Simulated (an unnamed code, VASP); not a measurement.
**TiO2: VASP beside the unnamed code**

One calculation is typed for both programs; each brings its own data sets. How far apart do they land? The cell is taken from a series of runs on this material, whose earlier steps may have relaxed, scaled, displaced or heated it; both programs get it as it stands.

Program: the unnamed code. Level of theory: plane waves, with VASP 6.6.1 beside it; LDA. Results are calculated unless marked as measured.

**1. The starting structure**

Symmetry: P3_121, No. 152, trigonal system. Conventional cell: a = 5.265 Å, b = 5.265 Å, c = 6.102 Å, α = 90.00°, β = 90.00°, γ = 120.00°. Ti has 4 O at 1.79 to 1.80 Å nearest. O has 2 Ti at 1.79 to 1.80 Å nearest. Farther neighbours and most contacts between anions are not listed.

As a file:

```
Ti O
1.0
     5.26455    0.00000    0.00000
    -2.63227    4.55923    0.00000
     0.00000    0.00000    6.10234
Ti O
3 6
Direct
  0.45585 0.00000 0.33333
  0.00000 0.45585 0.66667
  0.54415 0.54415 0.00000
  0.41037 0.29185 0.22673
  0.70815 0.11853 0.56006
  0.88147 0.58963 0.89340
  0.29185 0.41037 0.77327
  0.11853 0.70815 0.43994
  0.58963 0.88147 0.10660
```

**2. VASP: G0W0 gap, LDA**

Quasiparticle shifts depend on high empty states and on the cores, so they are the hardest test of two PAW sets.

Lines of VASP's logs that name or quote its potential files are left out.

The run reads the wave functions of an earlier VASP run, which isn't shown here.

The input, INCAR:

```
SYSTEM = TiO2
PREC = Accurate
ENCUT = 440
ISMEAR = 0
SIGMA = 0.01
LREAL = .FALSE.
GGA = CA
NBANDS = 608
LASPH = .TRUE.
ALGO = EVGW0
NELMGW = 1
ENCUTGW = 140
NOMEGA = 64
PRECFOCK = Fast
NBANDSGW = 48
LWAVE = .FALSE.
LCHARG = .FALSE.
```

The input, POSCAR:

```
TiO2
1.0
    5.2645450000      0.0000000000      0.0000000000
   -2.6322725000      4.5592297094      0.0000000000
    0.0000000000      0.0000000000      6.1023350000
Ti O
3 6
Direct
    0.4558526648      0.0000000000      0.3333333333
    0.0000000000      0.4558526648      0.6666666667
    0.5441473352      0.5441473352      0.0000000000
    0.4103745788      0.2918489015      0.2267310681
    0.7081510985      0.1185256773      0.5600644015
    0.8814743227      0.5896254212      0.8933977348
    0.2918489015      0.4103745788      0.7732689319
    0.1185256773      0.7081510985      0.4399355985
    0.5896254212      0.8814743227      0.1066022652
```

The input, KPOINTS:

```
Automatic mesh
0
Gamma
6 6 2
0 0 0
```

PAW data sets: Ti_sv_GW and O_GW (LDA family, release 64).

On the command line:

```bash
> mpirun -np 16 vasp_std
```

Numbers of over 12 decimals in the logs are rounded to 6 here.

The program printed:

```text
[banner, memory and clock lines left out]
running   16 mpi-ranks, on    1 nodes
 distrk:  each k-point on   16 cores,    1 groups
 distr:  one band on    1 cores,   16 groups

 POSCAR found type information on POSCAR TiO
 POSCAR found :  2 types and       9 ions
|                                                                             |
|           W    W    AA    RRRRR   N    N  II  N    N   GGGG   !!!           |
|           W    W   A  A   R    R  NN   N  II  NN   N  G    G  !!!           |
|           W    W  A    A  R    R  N N  N  II  N N  N  G       !!!           |
|           W WW W  AAAAAA  RRRRR   N  N N  II  N  N N  G  GGG   !            |
|           WW  WW  A    A  R   R   N   NN  II  N   NN  G    G                |
|           W    W  A    A  R    R  N    N  II  N    N   GGGG   !!!           |
|                                                                             |
|     For optimal performance we recommend to set                             |
|       NCORE = 2 up to number-of-cores-per-socket                            |
|     NCORE specifies how many cores store one orbital (NPAR=cpu/NCORE).      |
|     This setting can greatly improve the performance of VASP for DFT.       |
|     The default, NCORE=1 might be grossly inefficient on modern             |
|     multi-core architectures or massively parallel machines. Do your [...]  |
|     Unfortunately you need to use the default for GW and RPA                |
|     calculations (for HF NCORE is supported but not extensively tested      |
|     yet).                                                                   |
|                                                                             |

|                                                                             |
|           W    W    AA    RRRRR   N    N  II  N    N   GGGG   !!!           |
|           W    W   A  A   R    R  NN   N  II  NN   N  G    G  !!!           |
|           W    W  A    A  R    R  N N  N  II  N N  N  G       !!!           |
|           W WW W  AAAAAA  RRRRR   N  N N  II  N  N N  G  GGG   !            |
|           WW  WW  A    A  R   R   N   NN  II  N   NN  G    G                |
|           W    W  A    A  R    R  N    N  II  N    N   GGGG   !!!           |
|                                                                             |
|     The default for ENCUTGWSOFT is different in this version of VASP.       |
|     please manually set ENCUTGWSOFT =140 in the INCAR file.                 |
|                                                                             |

 LDA part: xc-table for (Slater(with rela. corr.)+CA(PZ))
 , standard interpolation
 found WAVECAR, reading the header
 POSCAR, INCAR and KPOINTS ok, starting setup
 FFT: planning ... GRIDC
 FFT: planning ... GRID_SOFT
 FFT: planning ... GRID
 reading WAVECAR
 the WAVECAR file was read successfully
 initial charge from wavefunction

 The Fermi energy was updated, please check that it is located mid-gap
 values below the HOMO (VB) or above the LUMO (CB) will cause erroneous energies
 E-fermi :   1.1504

 calculate exact exchange contribution
 the WAVEDER file was read successfully
energies w=
    0.000    0.000    1.342    0.000    2.681    0.000    4.015    0.000
    5.341    0.000    6.656    0.000    7.960    0.000    9.250    0.000
   10.525    0.000   11.785    0.000   13.028    0.000   14.255    0.000
   15.465    0.000   16.661    0.000   17.841    0.000   19.008    0.000
   20.161    0.000   21.304    0.000   22.437    0.000   23.562    0.000
   24.681    0.000   25.795    0.000   26.908    0.000   28.020    0.000
   29.135    0.000   30.254    0.000   31.381    0.000   32.517    0.000
   33.667    0.000   34.832    0.000   36.016    0.000   37.223    0.000
   38.456    0.000   39.719    0.000   41.018    0.000   42.356    0.000
   43.740    0.000   45.175    0.000   46.669    0.000   48.229    0.000
   49.864    0.000   51.583    0.000   53.399    0.000   55.323    0.000
   57.371    0.000   59.562    0.000   61.915    0.000   64.455    0.000
   67.211    0.000   70.219    0.000   73.520    0.000   77.166    0.000
   81.222    0.000   85.767    0.000   90.903    0.000   96.760    0.000
  103.506    0.000  111.368    0.000  120.651    0.000  131.782    0.000
  145.371    0.000  162.331    0.000  184.078    0.000  212.941    0.000
 responsefunction array rank=     576
 LDA part: xc-table for (Slater(with rela. corr.)+CA(PZ))
 , standard interpolation

 allocating   4 responsefunctions rank=   576
 shmem allocating  64 responsefunctions rank=   576
 response function shared by NCSHMEM nodes    1
 Doing            4  frequencies on each core in blocks of           64
NQ=   1    0.0000    0.0000    0.0000,
|.........|.........|.........|.........|.........|.........|.........|.........
 performed       3782000 updates of chi_q(r,r)
 total number of BLAS operations       8790.93 Gflops
NQ=   2    0.1667    0.0000    0.0000,
|.........|.........|.........|.........|.........|.........|.........|.........
 performed      10249000 updates of chi_q(r,r)
 total number of BLAS operations      23933.85 Gflops
NQ=   3    0.3333    0.0000    0.0000,
|.........|.........|.........|.........|.........|.........|.........|.........
 performed      16716000 updates of chi_q(r,r)
 total number of BLAS operations      39527.92 Gflops
NQ=   4    0.5000    0.0000    0.0000,
|.........|.........|.........|.........|.........|.........|.........|.........
 performed      21549000 updates of chi_q(r,r)
 total number of BLAS operations      51739.77 Gflops
NQ=   5    0.1667    0.1667    0.0000,
|.........|.........|.........|.........|.........|.........|.........|.........
 performed      27199000 updates of chi_q(r,r)
 total number of BLAS operations      65264.44 Gflops
NQ=   6    0.3333    0.1667    0.0000,
|.........|.........|.........|.........|.........|.........|.........|.........
 performed      34366000 updates of chi_q(r,r)
 total number of BLAS operations      82863.60 Gflops
NQ=   7    0.3333    0.3333    0.0000,
|.........|.........|.........|.........|.........|.........|.........|.........
 performed      38498000 updates of chi_q(r,r)
 total number of BLAS operations      93047.17 Gflops
NQ=   8    0.0000    0.0000    0.5000,
|.........|.........|.........|.........|.........|.........|.........|.........
 performed      42280000 updates of chi_q(r,r)
 total number of BLAS operations     101870.76 Gflops
NQ=   9    0.1667    0.0000    0.5000,
|.........|.........|.........|.........|.........|.........|.........|.........
 performed      48747000 updates of chi_q(r,r)
 total number of BLAS operations     117635.72 Gflops
NQ=  10    0.3333    0.0000    0.5000,
|.........|.........|.........|.........|.........|.........|.........|.........
 performed      55214000 updates of chi_q(r,r)
 total number of BLAS operations     133515.13 Gflops
NQ=  11    0.5000    0.0000    0.5000,
|.........|.........|.........|.........|.........|.........|.........|.........
 performed      60047000 updates of chi_q(r,r)
 total number of BLAS operations     145814.06 Gflops
NQ=  12    0.1667    0.1667    0.5000,
|.........|.........|.........|.........|.........|.........|.........|.........
 performed      65697000 updates of chi_q(r,r)
 total number of BLAS operations     159587.11 Gflops
NQ=  13    0.3333    0.1667    0.5000,
|.........|.........|.........|.........|.........|.........|.........|.........
 performed      72864000 updates of chi_q(r,r)
 total number of BLAS operations     177059.43 Gflops
NQ=  14    0.3333    0.3333    0.5000,
|.........|.........|.........|.........|.........|.........|.........|.........
 performed      76996000 updates of chi_q(r,r)
 total number of BLAS operations     187353.39 Gflops
 resolving degeneracies of screened two electron integrals

 calculate QP shifts <psi_nk| G(iteration)W_0 |psi_nk>: iteration 1
 entering main loop
```

From OUTCAR (step 2):

```text
ion  position               nearest neighbor table
   1  0.456  0.000  0.333-   4 1.79   8 1.79   9 1.80   5 1.80
   2  0.000  0.456  0.667-   7 1.79   5 1.79   6 1.80   8 1.80
   3  0.544  0.544  0.000-   6 1.79   9 1.79   7 1.80   4 1.80
   4  0.410  0.292  0.227-   1 1.79   3 1.80
   5  0.708  0.119  0.560-   2 1.79   1 1.80
   6  0.881  0.590  0.893-   3 1.79   2 1.80
   7  0.292  0.410  0.773-   2 1.79   3 1.80
   8  0.119  0.708  0.440-   1 1.79   2 1.80
   9  0.590  0.881  0.107-   3 1.79   1 1.80

  LATTYP: Found a hexagonal cell.
 ALAT       =     5.2645450000
 C/A-ratio  =     1.1591381591

 Subroutine GETGRP returns: Found  6 space group operations
 (whereof  2 operations were pure point group operations)

The static configuration has the point symmetry C_2 .
 The point group associated with its full space group is D_3 .

 Found     14 irreducible k-points:

   k-points           NKPTS =     14   k-points in BZ     NKDIM =     72   number of bands    NBANDS=    608

   dimension x,y,z NGX =    36 NGY =   36 NGZ =   42
   dimension x,y,z NGXF=    72 NGYF=   72 NGZF=   84

   ENCUT  =  440.0 eV  32.34 Ry    5.69 a.u.   9.00  9.00 10.44*2*pi/ulx,y,z

   NELECT =      72.0000    total number of electrons

  energy-cutoff  :      440.00
  volume of cell :      146.47
      direct lattice vectors                 reciprocal lattice vectors
     5.264545000  0.000000000  0.000000000     0.189949939  0.109667648  0.000000000
    -2.632272500  4.559229709  0.000000000     0.000000000  0.219335296  0.000000000
     0.000000000  0.000000000  6.102335000     0.000000000  0.000000000  0.163871698

 k-points in reciprocal lattice and weights: Automatic mesh
   0.00000000  0.00000000  0.00000000       0.014
   0.16666667  0.00000000  0.00000000       0.083
   0.33333333  0.00000000  0.00000000       0.083
   0.50000000  0.00000000  0.00000000       0.042
   0.16666667  0.16666667  0.00000000       0.083
   0.33333333  0.16666667  0.00000000       0.167
   0.33333333  0.33333333  0.00000000       0.028
   0.00000000  0.00000000  0.50000000       0.014
   0.16666667  0.00000000  0.50000000       0.083
[...]
0.33333333  0.16666667  0.50000000       0.167
   0.33333333  0.33333333  0.50000000       0.028

 E-fermi :   1.1504

 QP shifts <psi_nk| G(iteration)W_0 |psi_nk>: iteration 1
 for sc-GW calculations column KS-energies equals QP-energies in previous step
 and V_xc(KS)=  KS-energies - (<T + V_ion + V_H > + <T+V_H+V_ion>^1  + <V_x>^1)
 k-point   1 :       0.0000    0.0000    0.0000
  band No.  KS-energies  QP-energies   sigma(KS)   V_xc(KS)     V^pw_x(r,r')   Z            occupation Imag(sigma)
    ...
     33      -1.5686      -2.1421     -19.5408     -18.7328     -23.7396       0.7098       2.0000       0.3003
     34      -1.0544      -1.6023     -19.5599     -18.7885     -23.7313       0.7102       2.0000       0.2836
     35      -0.9643      -1.4704     -19.9014     -19.1883     -23.9968       0.7097       2.0000       0.2759
     36      -0.9643      -1.4704     -19.9014     -19.1883     -23.9968       0.7097       2.0000       0.2759
     37       3.1858       5.0732     -17.3829     -19.9852     -11.4467       0.7253       0.0000      -0.3065
     38       3.6304       5.4561     -17.3149     -19.8638     -11.5701       0.7163       0.0000      -0.3143
     39       3.6304       5.4561     -17.3149     -19.8638     -11.5701       0.7163       0.0000      -0.3143
     40       3.9498       5.7573     -17.4762     -20.0138     -11.7294       0.7123       0.0000      -0.3312
    ...

 k-point   2 :       0.1667    0.0000    0.0000
  band No.  KS-energies  QP-energies   sigma(KS)   V_xc(KS)     V^pw_x(r,r')   Z            occupation Imag(sigma)
    ...
     33      -1.3340      -1.9022     -19.3593     -18.5586     -23.4799       0.7096       2.0000       0.2942
     34      -1.1220      -1.6534     -19.6540     -18.9048     -23.7881       0.7092       2.0000       0.2848
     35      -1.0738      -1.5658     -19.8201     -19.1252     -23.8459       0.7081       2.0000       0.2796
     36      -0.9234      -1.4325     -19.8836     -19.1677     -23.9766       0.7110       2.0000       0.2750
     37       3.2486       5.1170     -17.2845     -19.8686     -11.3885       0.7230       0.0000      -0.3065
     38       3.5299       5.3718     -17.2868     -19.8405     -11.5539       0.7213       0.0000      -0.3099
     39       3.6193       5.4502     -17.4131     -19.9699     -11.6712       0.7161       0.0000      -0.3158
     40       3.8997       5.7142     -17.4199     -19.9517     -11.7256       0.7167       0.0000      -0.3232
    ...

 k-point   3 :       0.3333    0.0000    0.0000
  band No.  KS-energies  QP-energies   sigma(KS)   V_xc(KS)     V^pw_x(r,r')   Z            occupation Imag(sigma)
    ...
     33      -1.3863      -1.8963     -19.6358     -18.9155     -23.6671       0.7080       2.0000       0.2931
     34      -1.3112      -1.8577     -19.5702     -18.7999     -23.6978       0.7094       2.0000       0.2915
     35      -1.0148      -1.5411     -19.8011     -19.0578     -23.9278       0.7081       2.0000       0.2801
     36      -0.7622      -1.2810     -20.0087     -19.2805     -24.1423       0.7126       2.0000       0.2712
     37       3.2808       5.1429     -17.0735     -19.6329     -11.2650       0.7275       0.0000      -0.3004
     38       3.3581       5.2063     -17.3106     -19.8788     -11.5069       0.7196       0.0000      -0.3116
     39       3.6147       5.4601     -17.3300     -19.8936     -11.5578       0.7199       0.0000      -0.3129
     40       4.0107       5.8226     -17.4792     -20.0178     -11.7433       0.7137       0.0000      -0.3302
    ...

 k-point   4 :       0.5000    0.0000    0.0000
  band No.  KS-energies  QP-energies   sigma(KS)   V_xc(KS)     V^pw_x(r,r')   Z            occupation Imag(sigma)
    ...
     33      -1.4364      -2.0560     -19.2362     -18.3653     -23.4749       0.7115       2.0000       0.2992
     34      -1.3962      -1.9405     -19.5547     -18.7858     -23.6494       0.7079       2.0000       0.2938
     35      -0.9406      -1.4724     -19.8870     -19.1380     -24.0555       0.7100       2.0000       0.2780
     36      -0.6686      -1.1918     -20.1248     -19.3934     -24.2940       0.7152       2.0000       0.2694
     37       3.2643       5.1133     -17.1737     -19.7349     -11.3608       0.7219       0.0000      -0.3075
     38       3.2818       5.1473     -17.0789     -19.6446     -11.2679       0.7271       0.0000      -0.3000
     39       3.6100       5.4677     -17.2757     -19.8425     -11.4819       0.7238       0.0000      -0.3117
     40       4.2091       6.0302     -17.7510     -20.3228     -11.9101       0.7081       0.0000      -0.3507
    ...

[... 4 further parts left out ...]
```

**Correction: the frequency grid was too coarse**

One setting of VASP's run of step 2 needs a second look, although the log doesn't warn of it: the frequency grid. NOMEGA = 64 has to cover frequencies up to 213 eV, and near 10 eV its points are 1.28 eV apart. A coarse grid also brings a wide broadening, because the default CSHIFT goes as OMEGAMAX/NOMEGA, and that shifts the quasiparticle levels.

The cure is more frequencies, with the end of the grid's dense part (OMEGAMAX) set by hand. CSHIFT is fixed as well, or the broadening would change with every grid. After a fresh ground state and empty bands, the GW step runs with these changes:

```diff
-NOMEGA = 64
+NOMEGA = 384
+MAXMEM = 1400
+OMEGAMAX = 30
+CSHIFT = 0.2
```

MAXMEM only caps each rank's memory. Started by `mpirun -np 32 vasp_std`, it gives these band edges in OUTCAR:

```text
 k-point   4 :       0.5000    0.0000    0.0000
  band No.  KS-energies  QP-energies   sigma(KS)   V_xc(KS)     V^pw_x(r,r')   Z            occupation Imag(sigma)
    ...
     36      -0.6687      -1.1596     -20.0816     -19.3937     -24.2941       0.7136       2.0000       0.0424
    ...
 k-point   8 :       0.0000    0.0000    0.5000
  band No.  KS-energies  QP-energies   sigma(KS)   V_xc(KS)     V^pw_x(r,r')   Z            occupation Imag(sigma)
    ...
     37       2.9696       4.7901     -17.1619     -19.6708     -11.1783       0.7256       0.0000      -0.0811
```

One finer run alone wouldn't show convergence, so it is part of a series:

| run | NOMEGA | OMEGAMAX (eV) | CSHIFT (eV) | spacing near 10 eV (eV) | gap (eV) |
| --- | --- | --- | --- | --- | --- |
| first run | 64 | default | default | 1.28 | 6.025 |
| the same again | 64 | default | default | 1.28 | 6.025 |
| test | 192 | 30 | 0.4 | 0.30 | 5.964 |
| test | 192 | 30 | 0.2 | 0.30 | 5.952 |
| rerun | 384 | 30 | 0.2 | 0.15 | 5.950 |

Doubling the grid from 192 to 384 points moves the gap by 3 meV. Halving the broadening from 0.4 to 0.2 eV moves it by 12 meV. The rerun is thus converged in the frequency integration to about 0.02 eV. Differences are taken before rounding. The first run was on 16 MPI ranks of Intel Xeon Platinum 8488C (Sapphire Rapids), shared host. The new runs used another build of VASP 6.6.1, on 32 MPI ranks of AMD EPYC (Zen 3) in a virtual machine, shared host.

The quasiparticle gap on this mesh is 5.95 eV, not 6.03 eV: the first grid put it 0.08 eV (1 %) too high. The smallest direct gap goes from 6.11 to 6.04 eV. Any other number that rests on VASP's first quasiparticle levels is still that of the coarse grid. Convergence in the bands, the response cutoff and the k mesh is a separate matter, which this test doesn't settle.

[end of part 1 of 2]

[Lines on the potential files, build, host, timing and source positions are cut from VASP's logs without a mark.]

[Logs are printed without paths, hosts, clocks, repeated set-up lines and the standing remarks that a program may print on its own settings, such as how far it seeks lower states.]

[Hosts, paths, dates, database ids (printed as entryN), source tags and the programs' standing remarks are cut or masked in the printed files.]

[VASP runs that did not converge can be left out without a line of their own.]
